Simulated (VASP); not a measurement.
# MoH3: structure and properties in VASP, part 4 of 5

What structure does MoH3 take at this level, and what are its properties? The cell is generated by rule, not measured, and may not be a known phase. The atoms of the start are displaced at random from the sites of a P-3m1 cell.

VASP 6.6.1; PBEsol with D4; plane waves and PAW (H, Mo_sv); invented cell.

Still holding for the runs below: This run has no spin polarisation. Its electron count is odd, so without a moment it is a metal by construction.

So far. Step 6 (Density of states (PBEsol + D4)): The finer mesh and the other smearing move the Fermi level by +0.01 eV from the 11×11×7 run, a small shift, which tests the Fermi level alone. Of the states within 0.3 eV of the Fermi level, the largest shares in the PAW spheres are Mo d 81 %. The rest lies in smaller channels or between the spheres. Step 7 (Volume scan with PBEsol + D4): The pressure here is 13.96 GPa.

## Step 8: Volume scan with PBEsol + D4 (run 2)

INCAR reads:

```
SYSTEM = MoH3
PREC = Accurate
ENCUT = 400
EDIFF = 1E-06
NELM = 100
ISMEAR = -1
SIGMA = 0.05
LREAL = .FALSE.
ALGO = Normal
GGA = PS
IVDW = 13
NBANDS = 14
LORBIT = 11
LWAVE = .FALSE.
LCHARG = .FALSE.
KPAR = 2
ISIF = 2
```

POSCAR reads:

```
MoH3
1.0
    2.8234418279      0.0000000000      0.0000000000
   -1.4117209139      2.4451723456      0.0000000000
    0.0000000000      0.0000000000      3.6597016305
H Mo
3 1
Direct
    0.6666666670      0.3333333330      0.7395380010
    0.3333333330      0.6666666670      0.2604619990
    0.0000000000      0.0000000000      0.0000000000
    0.0000000000      0.0000000000      0.5000000000
```

KPOINTS reads:

```
Automatic mesh
0
Gamma
11 11 7
0 0 0
```

PAW data sets: H and Mo_sv (PBE family, release 64).

Run with:

```
mpirun -np 2 vasp_std
```

What it wrote:

```text
[... set-up lines as in an earlier step ...]
 entering main loop
       N       E                     dE             d eps       ncg     rms          rms(c)
DAV:   1     0.916682471436E+02    0.91668E+02   -0.86657E+03  2718   0.930E+02
DAV:   2    -0.211882120963E+02   -0.11286E+03   -0.10972E+03  3196   0.300E+02
DAV:   3    -0.226854268098E+02   -0.14972E+01   -0.14930E+01  3028   0.353E+01
DAV:   4    -0.226901839501E+02   -0.47571E-02   -0.47570E-02  3130   0.221E+00
DAV:   5    -0.226902193974E+02   -0.35447E-04   -0.35447E-04  3046   0.161E-01    0.264E+01
DAV:   6    -0.212427128821E+02    0.14475E+01   -0.26176E+00  2902   0.175E+01    0.596E+00
DAV:   7    -0.211434199419E+02    0.99293E-01   -0.17624E-01  2986   0.354E+00    0.191E+00
DAV:   8    -0.211218619399E+02    0.21558E-01   -0.33297E-02  2890   0.166E+00    0.174E-01
DAV:   9    -0.211218917399E+02   -0.29800E-04   -0.10780E-03  2854   0.258E-01    0.982E-02
DAV:  10    -0.211219080837E+02   -0.16344E-04   -0.14392E-04  3046   0.116E-01    0.273E-02
DAV:  11    -0.211219070333E+02    0.10504E-05   -0.92628E-06  2776   0.208E-02    0.123E-02
DAV:  12    -0.211219075898E+02   -0.55648E-06   -0.13827E-06  2426   0.119E-02
   1 F= -.21699137E+02 E0= -.21695450E+02  d E =-.737456E-02
```

Run time: 9 s. Hardware: 2 MPI ranks of AMD EPYC 7R43, shared host; peak memory 0.22 GiB; 17 s of CPU time.

OUTCAR, selected parts (step 8):

```text
   ENCUT  =  400.0 eV  29.40 Ry    5.42 a.u.   4.60  4.60  5.97*2*pi/ulx,y,z

   NELECT =      17.0000    total number of electrons

 E-fermi :   8.0108

 k-point     1 :       0.0000    0.0000    0.0000
  band No.  band energies     occupation
    ...
      5      -2.8484      2.00000
      6       1.9766      2.00000
      7       6.1515      2.00000
      8       6.7689      2.00000
      9       6.7689      2.00000
     10       9.7299      0.00000
     11       9.7299      0.00000
     12      17.9427      0.00000
     13      18.1767      0.00000
     14      20.4642      0.00000

  DFT-D4 for vdW energy calculation

  Edisp (eV):   -0.57723

  Total       1.52172     1.52172     1.15870     0.00000    -0.00000     0.00000
  in kB      96.49639    96.49639    73.47604     0.00000    -0.00000     0.00000
  external pressure =       88.82 kB  Pullay stress =        0.00 kB

 POSITION                                       TOTAL-FORCE (eV/Angst)
 -----------------------------------------------------------------------------------
      1.41172      0.81506      2.70649        -0.000000      0.000000      0.186413
     -0.00000      1.63011      0.95321         0.000000     -0.000000     -0.186413
      0.00000      0.00000      0.00000        -0.000000     -0.000000      0.000000
      0.00000      0.00000      1.82985        -0.000000     -0.000000      0.000000
 -----------------------------------------------------------------------------------
    total drift:                                0.000000      0.000000      0.000000

  FREE ENERGIE OF THE ION-ELECTRON SYSTEM (eV)
  ---------------------------------------------------
  free  energy   TOTEN  =       -21.6991368451 eV

  energy  without entropy=      -21.6917622881  energy(sigma->0) =      -21.69544957

[... 3 parts as in an earlier step ...]

[... 13 further parts left out ...]
```

Numbers from this step:

```
SCF cycles              : 12
free energy (TOTEN)     : -21.70 eV
energy at zero smearing : -21.70 eV
Fermi energy            : 8.011 eV
pressure                : 8.882 GPa
```

Force by atom:

```
atom  x (eV/Å)  y (eV/Å)  z (eV/Å)   size
  H1     0.000     0.000     0.186  0.186
  H2     0.000     0.000    -0.186  0.186
  H3     0.000     0.000     0.000  0.000
 Mo4     0.000     0.000     0.000  0.000
```

The pressure falls from 13.96 to 8.88 GPa.

The run ends at a pressure of 8.88 GPa, with forces up to 0.19 eV/Å.

(Continued.)

[Lines on the potential files, build, host, timing and source positions are cut from VASP's logs without a mark.]

[Logs are printed without paths, hosts, clocks, repeated set-up lines and the standing remarks that a program may print on its own settings, such as how far it seeks lower states.]

[Hosts, paths, dates, database ids (printed as entryN), source tags and the programs' standing remarks are cut or masked in the printed files.]
